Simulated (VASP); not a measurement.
# Co2Cl with TPSS + D3(BJ): from relaxation to properties, part 4 of 4

Wanted: the relaxed cell of Co2Cl and its properties. The cell is invented: other elements were put on sites of a known structure type. It may not be a known or stable phase. Left out of this account: 3 further runs (self-consistent run: a volume scan without its fit; self-consistent run: a spoilt try).

VASP 6.6.1, plane waves and PAW; the level of theory is named at each step.

So far. Step 5 (Bands along the symmetry lines (TPSS + D3(BJ))): Of the bands kept, 3 cross the Fermi level on this path. The relaxed cell has a = 2.748, c = 5.633 Å (conventional setting).

**6. Total and projected DOS (TPSS + D3(BJ))**

Level of this step: TPSS with D3(BJ), spin-polarised from an antiferromagnetic start; plane waves and PAW (Co, Cl); invented cell (VASP).

A density of states needs more k-points than a total energy; ISMEAR = -5 takes tetrahedra, and LORBIT projects the states on the PAW spheres. The mesh is finer than in the run before.

Input file INCAR:

```
SYSTEM = Co2Cl
PREC = Accurate
ENCUT = 400
EDIFF = 1E-06
NELM = 100
ISMEAR = -5
SIGMA = 0.05
LREAL = .FALSE.
ALGO = Normal
METAGGA = TPSS
IVDW = 12
LASPH = .TRUE.
NBANDS = 27
ISPIN = 2
MAGMOM = 1.874 -1.874 0
LMAXMIX = 4
LORBIT = 11
LWAVE = .FALSE.
LCHARG = .FALSE.
NEDOS = 2001
```

Input file POSCAR:

```
Co2Cl
1.0
    2.7475876590      0.0000000000      0.0000000000
    0.0000000000      2.7475876590      0.0000000000
    0.0000000000      0.0000000000      5.6325557238
Co Cl
2 1
Direct
    0.5000000000      0.5000000000      0.7048318973
    0.5000000000      0.5000000000      0.2951681027
    0.0000000000      0.0000000000      0.0000000000
```

Input file KPOINTS:

```
Automatic mesh
0
Gamma
12 12 6
0 0 0
```

The projector-augmented-wave data sets are Co and Cl (PBE family, release 64).

Started as:

```
> mpirun -np 1 vasp_std
```

The program printed:

```text
[... set-up lines as in an earlier step ...]
 entering main loop
       N       E                     dE             d eps       ncg     rms          rms(c)
DAV:   1     0.149995506910E+03    0.15000E+03   -0.92611E+03 12300   0.960E+02
DAV:   2    -0.129220583301E+02   -0.16292E+03   -0.14912E+03 13231   0.264E+02
DAV:   3    -0.309400617921E+02   -0.18018E+02   -0.17193E+02 14989   0.951E+01
[... 10 lines left out ...]
DAV:  14    -0.339946342143E+02   -0.17940E-03   -0.76069E-04 17164   0.327E-01    0.557E-02
DAV:  15    -0.339946246488E+02    0.95655E-05   -0.10943E-04 14926   0.108E-01    0.319E-02
DAV:  16    -0.339946177787E+02    0.68701E-05   -0.94013E-06 15562   0.325E-02    0.189E-02
DAV:  17    -0.339946094044E+02    0.83744E-05   -0.63228E-06  8841   0.169E-02    0.627E-03
DAV:  18    -0.339946093297E+02    0.74683E-07   -0.11459E-06  6810   0.116E-02
   1 F= -.35565109E+02 E0= -.35565109E+02  d E =0.000000E+00  mag=     0.0000
 -----------------------------------------------------------------------------
|                                                                             |
|           W    W    AA    RRRRR   N    N  II  N    N   GGGG   !!!           |
|           W    W   A  A   R    R  NN   N  II  NN   N  G    G  !!!           |
|           W    W  A    A  R    R  N N  N  II  N N  N  G       !!!           |
|           W WW W  AAAAAA  RRRRR   N  N N  II  N  N N  G  GGG   !            |
|           WW  WW  A    A  R   R   N   NN  II  N   NN  G    G                |
|           W    W  A    A  R    R  N    N  II  N    N   GGGG   !!!           |
|                                                                             |
|     Tetrahedron method does not include variations of the Fermi             |
|     occupations, so forces and stress will be inaccurate. We suggest        |
|     using a different smearing scheme ISMEAR = 1 or 2 for metals in         |
|     relaxations.                                                            |
|                                                                             |
 -----------------------------------------------------------------------------
```

It took 12 min on 1 MPI rank of Intel Xeon Platinum 8488C (Sapphire Rapids), shared host; peak memory 0.26 GiB.

From OUTCAR (step 6):

```text
   k-points           NKPTS =    112   k-points in BZ     NKDIM =    112   number of bands    NBANDS=     27

   NELECT =      25.0000    total number of electrons

 E-fermi :   8.4410

 spin component 1
 k-point     1 :       0.0000    0.0000    0.0000
  band No.  band energies     occupation
    ...
      8       6.0097      1.00000
      9       6.1953      1.00000
     10       6.5167      1.00000
     11       6.5167      1.00000
     12       6.8502      1.00000
     13       8.8218      0.00000
     14       8.8218      0.00000
     15       9.0159      0.00000
     16      13.3303      0.00000
     17      13.7067      0.00000
    ...

 k-point     2 :       0.0833    0.0000    0.0000
  band No.  band energies     occupation
    ...
      8       5.9893      1.00000
      9       6.1369      1.00000
     10       6.4286      1.00000
     11       6.5412      1.00000
     12       6.8960      1.00000
     13       8.7261      0.00000
     14       8.8039      0.00000
     15       8.9988      0.00000
     16      13.6029      0.00000
     17      13.8185      0.00000
    ...

 Edisp (eV)   -1.57050

  Total       0.03274     0.03274    -0.07197     0.00000     0.00000     0.00000
  in kB       1.23380     1.23380    -2.71173     0.00000     0.00000     0.00000
  external pressure =       -0.08 kB  Pullay stress =        0.00 kB

 POSITION                                       TOTAL-FORCE (eV/Angst)
 -----------------------------------------------------------------------------------
      1.37379      1.37379      3.97000         0.000000      0.000000      0.021372
      1.37379      1.37379      1.66255        -0.000000     -0.000000     -0.021372
      0.00000      0.00000      0.00000         0.000000      0.000000      0.000000
 -----------------------------------------------------------------------------------
    total drift:                                0.000000      0.000000     -0.000000

  FREE ENERGIE OF THE ION-ELECTRON SYSTEM (eV)
  ---------------------------------------------------
  free  energy   TOTEN  =       -35.5651087543 eV

  energy  without entropy=      -35.5651087543  energy(sigma->0) =      -35.56510875

 magnetization (x)
# of ion       s       p       d       tot
------------------------------------------
    1        0.012   0.008   1.859   1.879
    2       -0.012  -0.008  -1.859  -1.879
    3        0.000   0.000   0.000   0.000
--------------------------------------------------
tot          0.000   0.000  -0.000  -0.000

[... 6 parts as in an earlier step ...]

[... 10 further parts left out ...]
```

With tetrahedra the forces and stress of a metal are not exact derivatives of the energy.

Numbers from this step:

- SCF cycles: 18
- irreducible k-points: 112
- free energy (TOTEN): -35.57 eV
- Fermi energy: 8.441 eV
- pressure: -0.008138 GPa
- DOS at the Fermi level: 4.209 states/eV/cell

The density of states has structure finer than the step of the table below, so its rows give means over 0.5 eV, whole bins alone (the curve runs from -12.0 to 6.72 eV). Peaks (eV: height): total -2.78: 18.2, -2.59: 20.6, -2.43: 7.99, -0.52: 6.28, 0.20: 9.71; Co d -2.78: 15.6, -2.59: 18.2, -2.43: 6.91, -0.52: 5.54, 0.20: 8.58; Cl p -8.51: 0.914, -7.16: 1.27, -6.46: 0.803, -3.92: 0.628, -2.59: 0.482, -2.22: 0.483, -1.99: 0.636.

States under -12.0 eV and over 6.7 eV are left out; both spin channels agree and are summed. Table of density of states by energy, zero at the Fermi level; means over each step; values in states/eV/cell:

```csv
energy (eV),total,Co d,Cl p
-10.5,0,0,0
-10.0,0.113,0.00334,0.0529
-9.5,0.571,0.0196,0.270
-9.0,0.906,0.0336,0.412
-8.5,1.57,0.0737,0.729
-8.0,1.03,0.0614,0.491
-7.5,1.40,0.109,0.684
-7.0,1.66,0.173,0.825
-6.5,1.14,0.190,0.555
-6.0,0.532,0.0766,0.262
-5.5,0.538,0.0889,0.254
-5.0,0.557,0.116,0.239
-4.5,0.798,0.218,0.308
-4.0,1.89,0.734,0.440
-3.5,3.44,2.19,0.306
-3.0,7.13,6.02,0.174
-2.5,7.49,6.46,0.218
-2.0,4.20,3.21,0.393
-1.5,2.98,2.35,0.111
-1.0,3.33,2.67,0.0866
-0.5,3.08,2.65,0.0677
0.0,5.74,5.08,0.174
0.5,3.85,3.31,0.200
1.0,1.09,0.598,0.0846
1.5,0.685,0.265,0.0363
2.0,0.424,0.105,0.0152
2.5,0.618,0.141,0.0286
3.0,1.29,0.267,0.0894
3.5,1.78,0.308,0.157
4.0,1.21,0.174,0.122
4.5,0.917,0.122,0.0807
5.0,0.754,0.101,0.0477
5.5,0.884,0.105,0.0511
6.0,1.18,0.127,0.0720
```

The finer mesh and the other smearing move the Fermi level by +0.03 eV from the 8×8×4 run, a small shift, which tests the Fermi level alone. Of the states within 0.3 eV of the Fermi level, the largest shares in the PAW spheres are Co d 89 %. The rest lies in smaller channels or between the spheres.

**7. Band structure (TB-mBJ)**

This step: TB-mBJ, spin-polarised from an antiferromagnetic start; plane waves and PAW (Co, Cl); invented cell (VASP 6.6.1).

The mesh alone shows little of the dispersion and can miss band extrema, so KPOINTS_OPT adds a path through the symmetry points after the self-consistent cycle. TB-mBJ is a local potential fitted to gaps: it costs far less than a hybrid but gives no energy.

Input file INCAR:

```
SYSTEM = Co2Cl
PREC = Accurate
ENCUT = 400
EDIFF = 1E-06
NELM = 150
ISMEAR = -1
SIGMA = 0.05
LREAL = .FALSE.
ALGO = Normal
METAGGA = MBJ
LASPH = .TRUE.
NBANDS = 27
ISPIN = 2
MAGMOM = 1.874 -1.874 0
LMAXMIX = 4
LORBIT = 11
LWAVE = .FALSE.
LCHARG = .FALSE.
```

POSCAR is that of step 6.

Input file KPOINTS:

```
Automatic mesh
0
Gamma
8 8 4
0 0 0
```

Input file KPOINTS_OPT:

```
Line mode
16
Line-mode
Reciprocal
  0.00000000   0.00000000   0.00000000 GAMMA
  0.00000000   0.50000000   0.00000000 X

  0.00000000   0.50000000   0.00000000 X
  0.50000000   0.50000000   0.00000000 M

  0.50000000   0.50000000   0.00000000 M
  0.00000000   0.00000000   0.00000000 GAMMA

  0.00000000   0.00000000   0.00000000 GAMMA
  0.00000000   0.00000000   0.50000000 Z

  0.00000000   0.00000000   0.50000000 Z
  0.00000000   0.50000000   0.50000000 R

  0.00000000   0.50000000   0.50000000 R
  0.50000000   0.50000000   0.50000000 A

  0.50000000   0.50000000   0.50000000 A
  0.00000000   0.00000000   0.50000000 Z

  0.00000000   0.50000000   0.00000000 X
  0.00000000   0.50000000   0.50000000 R

  0.50000000   0.50000000   0.00000000 M
  0.50000000   0.50000000   0.50000000 A
```

Started as:

```
> mpirun -np 1 vasp_std
```

The program printed:

```text
[... set-up lines as in an earlier step ...]
 entering main loop
       N       E                     dE             d eps       ncg     rms          rms(c)
DAV:   1     0.346166384841E+03    0.34617E+03   -0.86648E+03  4868   0.847E+02
DAV:   2     0.200099531119E+03   -0.14607E+03   -0.13264E+03  5032   0.212E+02
DAV:   3     0.189690513618E+03   -0.10409E+02   -0.10004E+02  5736   0.618E+01
DAV:   4     0.189478532233E+03   -0.21198E+00   -0.21147E+00  5694   0.868E+00
[...]
DAV:   8     0.194523155120E+03    0.99265E+00   -0.20710E+01  6951   0.317E+01    0.125E+01
DAV:   9     0.199017899948E+03    0.44947E+01   -0.16018E+01  6398   0.340E+01    0.731E+00
DAV:  10     0.200178270249E+03    0.11604E+01   -0.12799E+00  5564   0.908E+00    0.605E+00
[... 124 further cycles ...]
DAV: 135     0.149282951328E+04    0.46648E+04   -0.36235E+04  5672   0.483E+03    0.107E+03
DAV: 136     0.292776150901E+04    0.14349E+04   -0.33826E+04  4908   0.368E+04    0.434E+02
DAV: 137     0.520633322589E+03   -0.24071E+04   -0.96604E+03  7412   0.148E+03    0.651E+02
DAV: 138     0.188966209078E+03   -0.33167E+03   -0.61814E+03  7651   0.373E+03    0.353E+02
[...]
DAV: 142     0.148923378448E+03    0.42587E+02   -0.16823E+03  8502   0.265E+02    0.495E+02
DAV: 143    -0.344249493516E+01   -0.15237E+03   -0.35849E+03  8240   0.407E+02    0.539E+02
DAV: 144    -0.495814625279E+04   -0.49547E+04   -0.47689E+04  8791   0.115E+03BRMIX: very serious problems
 the old and the new charge density differ
 old charge density:    25.00000 new   25.00052
    0.708E+02
DAV: 145    -0.402821233306E+04    0.92993E+03   -0.35264E+04  8608   0.945E+02BRMIX: very serious problems
 the old and the new charge density differ
 old charge density:    25.00052 new   25.00848
    0.682E+02
DAV: 146     0.105150277789E+03    0.41334E+04   -0.78961E+03  5551   0.151E+03BRMIX: very serious problems
 the old and the new charge density differ
 old charge density:    25.00848 new   25.00905
    0.628E+02
DAV: 147    -0.433550229974E+03   -0.53870E+03   -0.66527E+03  6257   0.130E+03BRMIX: very serious problems
 the old and the new charge density differ
 old charge density:    25.00905 new   25.00707
    0.540E+02
DAV: 148    -0.454484353213E+03   -0.20934E+02   -0.19196E+04  9066   0.239E+03BRMIX: very serious problems
 the old and the new charge density differ
 old charge density:    25.00707 new   25.00541
    0.888E+02
DAV: 149    -0.759077754946E+04   -0.71363E+04   -0.66921E+04  8276   0.203E+03BRMIX: very serious problems
 the old and the new charge density differ
 old charge density:    25.00541 new   25.02000
    0.116E+03
DAV: 150     0.197270490938E+03    0.77880E+04   -0.86478E+03  6601   0.441E+02
 -----------------------------------------------------------------------------
|                                                                             |
|           W    W    AA    RRRRR   N    N  II  N    N   GGGG   !!!           |
|           W    W   A  A   R    R  NN   N  II  NN   N  G    G  !!!           |
|           W    W  A    A  R    R  N N  N  II  N N  N  G       !!!           |
|           W WW W  AAAAAA  RRRRR   N  N N  II  N  N N  G  GGG   !            |
|           WW  WW  A    A  R   R   N   NN  II  N   NN  G    G                |
|           W    W  A    A  R    R  N    N  II  N    N   GGGG   !!!           |
|                                                                             |
|     The electronic self-consistency was not achieved in the given           |
|     number of steps (NELM). The forces and other quantities evaluated       |
|     might not be reliable so examine the results carefully. If you find     |
|     spurious results, we suggest increasing NELM, if you were close to      |
|     convergence or switching to a different ALGO or adjusting the           |
|     density mixing parameters otherwise.                                    |
|                                                                             |
 -----------------------------------------------------------------------------

BRMIX: very serious problems
 the old and the new charge density differ
 old charge density:    25.02000 new   25.10358
   1 F= 0.19727049E+03 E0= 0.19727843E+03  d E =-.158816E-01  mag=    -0.0000
 Start KPOINTS_OPT (optional k-point list driver)
k-point batch [1-45\144]
       N       E                     dE             ncg
DAV:   1    -0.183072915894E+07   -0.18609E+07     8169
DAV:   2    -0.192503377201E+07   -0.94305E+05     5511
DAV:   3    -0.193237267476E+07   -0.73389E+04     6110
DAV:   4    -0.193279690555E+07   -0.42423E+03     8184
[...]
DAV:  10    -0.193282049090E+07   -0.29688E-04     7552
DAV:  11    -0.193282049090E+07   -0.31497E-05     7048
DAV:  12    -0.193282049090E+07   -0.33434E-06     5616
[...]
k-point batch [136-144\144]
       N       E                     dE             ncg
DAV:   1    -0.337792802692E+06   -0.37593E+06     1657
DAV:   2    -0.355889652472E+06   -0.18097E+05     1015
DAV:   3    -0.357391309060E+06   -0.15017E+04     1238
DAV:   4    -0.357478126001E+06   -0.86817E+02     1512
[...]
DAV:   9    -0.357483460290E+06   -0.41820E-04     1848
DAV:  10    -0.357483460291E+06   -0.15983E-05     1584
DAV:  11    -0.357483460291E+06   -0.76892E-07     1440
```

Run time: 22 min. Hardware: 1 MPI rank; peak memory 0.22 GiB.

Parts of OUTCAR (step 7):

```text
 spin component 1
 k-point     1 :       0.0000    0.0000    0.0000
  band No.  band energies     occupation
    ...
      8      18.0440      1.00000
      9      23.3160      1.00000
     10      25.8831      1.00000
     11      29.3385      1.00000
     12      30.8207      0.99419
     13      31.8920      0.00000
     14      33.5639      0.00000
     15      34.3049      0.00000
     16      35.0130      0.00000
     17      36.1266      0.00000
    ...

 k-point     2 :       0.1250    0.0000    0.0000
  band No.  band energies     occupation
    ...
      9      23.9163      1.00000
     10      26.7225      1.00000
     11      28.1204      1.00000
     12      29.7487      1.00000
     13      30.8177      0.99453
     14      32.5276      0.00000
     15      34.6946      0.00000
     16      35.2388      0.00000
     17      35.8365      0.00000
     18      36.2458      0.00000
    ...

  Total      204.3823605    204.3823605    259.9676940      0.0000000      0.0000000      0.0000000
  in kB     7700.9691226   7700.9691226   9795.3814569      0.0000000      0.0000000      0.0000000
  external PRESSURE =    8399.1065674 kB  Pullay stress =       0.0000000 kB

 POSITION                                       TOTAL-FORCE (eV/Angst)
 -----------------------------------------------------------------------------------
      1.37379      1.37379      3.97000         0.000000      0.000000    -95.905030
      1.37379      1.37379      1.66255        -0.000000      0.000000     95.905030
      0.00000      0.00000      0.00000         0.000000      0.000000      0.000000
 -----------------------------------------------------------------------------------
    total drift:                               -0.000000     -0.000000     -0.000000

  FREE ENERGIE OF THE ION-ELECTRON SYSTEM (eV)
  ---------------------------------------------------
  free  energy   TOTEN  =       197.2704909379 eV

  energy  without entropy=      197.2863725712  energy(sigma->0) =      197.27843175

 magnetization (x)
# of ion       s       p       d       tot
------------------------------------------
    1       -0.307  -0.460  -4.352  -5.119
    2        0.307   0.460   4.352   5.119
    3        0.000   0.000   0.000   0.000
--------------------------------------------------
tot         -0.000   0.000   0.000  -0.000

[... 8 parts as in an earlier step ...]

[... 16 further parts left out ...]
[key lines of the parts left out:]
E-fermi :  31.0778
```

The electronic loop ended without reaching EDIFF, so its numbers are not used.

**8. What came out**

| Quantity | Value |
| --- | --- |
| relaxed volume | 14.17 Å³/atom |
| relaxed conventional cell a, b, c | 2.748, 2.748, 5.633 Å |
| space group after relaxing, within 0.02 Å | P4/mmm (No. 123) |
| moment of the cell (12×12×6 mesh) | 0 μB |
| largest site moment (12×12×6 mesh) | 1.88 μB on Co1 |
| band gap | none, a metal |
| DOS at the Fermi level | 4.21 states/eV/cell |

In words: With TPSS + D3(BJ), Co2Cl relaxes to 14.17 Å³/atom in space group P4/mmm, comes out as a metal and keeps moments of up to 1.88 μB (12×12×6 mesh). Not obtained: band structure (TB-mBJ), because the run did not converge. Bands along the symmetry lines (TPSS + D3(BJ)): Of the bands kept, 3 cross the Fermi level on this path. The k-sampling is coarse for a metal, so the Fermi level, moments, pressures and the shape of the cell carry errors. Only the typed magnetic starts were tried, so the magnetic ground state may differ and with it the other results. No search among competing phases was made. All values are for a static lattice at zero temperature.

**Going back to the run that failed**

The band run in step 7 didn't reach self-consistency in the 150 steps that NELM allowed. Late in its longest cycle it stood at:

```text
DAV: 142     0.148923378448E+03    0.42587E+02   -0.16823E+03  8502   0.265E+02    0.495E+02
DAV: 143    -0.344249493516E+01   -0.15237E+03   -0.35849E+03  8240   0.407E+02    0.539E+02
DAV: 144    -0.495814625279E+04   -0.49547E+04   -0.47689E+04  8791   0.115E+03BRMIX: very serious problems
```

VASP says so:

```text
 -----------------------------------------------------------------------------
|                                                                             |
|           W    W    AA    RRRRR   N    N  II  N    N   GGGG   !!!           |
|           W    W   A  A   R    R  NN   N  II  NN   N  G    G  !!!           |
|           W    W  A    A  R    R  N N  N  II  N N  N  G       !!!           |
|           W WW W  AAAAAA  RRRRR   N  N N  II  N  N N  G  GGG   !            |
|           WW  WW  A    A  R   R   N   NN  II  N   NN  G    G                |
|           W    W  A    A  R    R  N    N  II  N    N   GGGG   !!!           |
|                                                                             |
|     The electronic self-consistency was not achieved in the given           |
|     number of steps (NELM). The forces and other quantities evaluated       |
|     might not be reliable so examine the results carefully. If you find     |
|     spurious results, we suggest increasing NELM, if you were close to      |
|     convergence or switching to a different ALGO or adjusting the           |
|     density mixing parameters otherwise.                                    |
|                                                                             |
 -----------------------------------------------------------------------------
```

The new tries, beside the failed run:

| run | outcome | wall time |
| --- | --- | --- |
| first run | not converged after 150 cycles | 22 min |
| the same settings | not converged after 150 cycles | 2.5 min |
| gentler mixing of the density and more electronic steps | not converged after 500 cycles | 8.4 min |
| the data sets Co_sv_GW + Cl_GW at 520 eV and more electronic steps | not converged after 300 cycles | 12 min |
| the data sets Co_sv_GW + Cl_GW at 520 eV and more electronic steps | not converged after 300 cycles | 13 min |
| the data sets Co_sv_GW + Cl_GW at 520 eV, gentler mixing of the density and more electronic steps | converged after 197 cycles | 8.2 min |

The first run was on 1 MPI rank of Intel Xeon Platinum 8488C (Sapphire Rapids), shared host. The new runs used another build of VASP 6.6.1, on 4 MPI ranks of AMD EPYC (Zen 4) in a virtual machine, shared host. The input that worked differs from the first in these lines:

```diff
-ENCUT = 400
+ENCUT = 520
-NELM = 150
+NELM = 300
-NBANDS = 27
+KPAR = 4
+AMIX = 0.1
+BMIX = 1
+AMIN = 0.01
```

KPAR shares the k points among the ranks. Started by `mpirun -np 4 vasp_std`, it ends with:

```text
DAV: 195     0.198476492450E+03    0.57090E-03   -0.46831E-05  7896   0.246E-01    0.209E-02
DAV: 196     0.198476509760E+03    0.17310E-04   -0.79001E-06  4936   0.423E-02    0.173E-02
DAV: 197     0.198476508832E+03   -0.92773E-06   -0.51384E-07  2264   0.195E-02
   1 F= 0.19847651E+03 E0= 0.19849386E+03  d E =-.347095E-01  mag=     0.0000
```

Among its results: no gap. The run that converged has the data sets Co_sv_GW and Cl_GW in place of Co and Cl. Gentler mixing on the first data sets didn't help. The new run's energies have another zero than those of runs on the first data sets. The atoms that started with a large moment end with +2.09 and -2.09 μB. A cycle that is hard to converge can have several self-consistent states close together, and this doesn't show that it found the lowest.

[Lines on the potential files, build, host, timing and source positions are cut from VASP's logs without a mark.]

[Logs are printed without paths, hosts, clocks, repeated set-up lines and the standing remarks that a program may print on its own settings, such as how far it seeks lower states.]

[Hosts, paths, dates, database ids (printed as entryN), source tags and the programs' standing remarks are cut or masked in the printed files.]
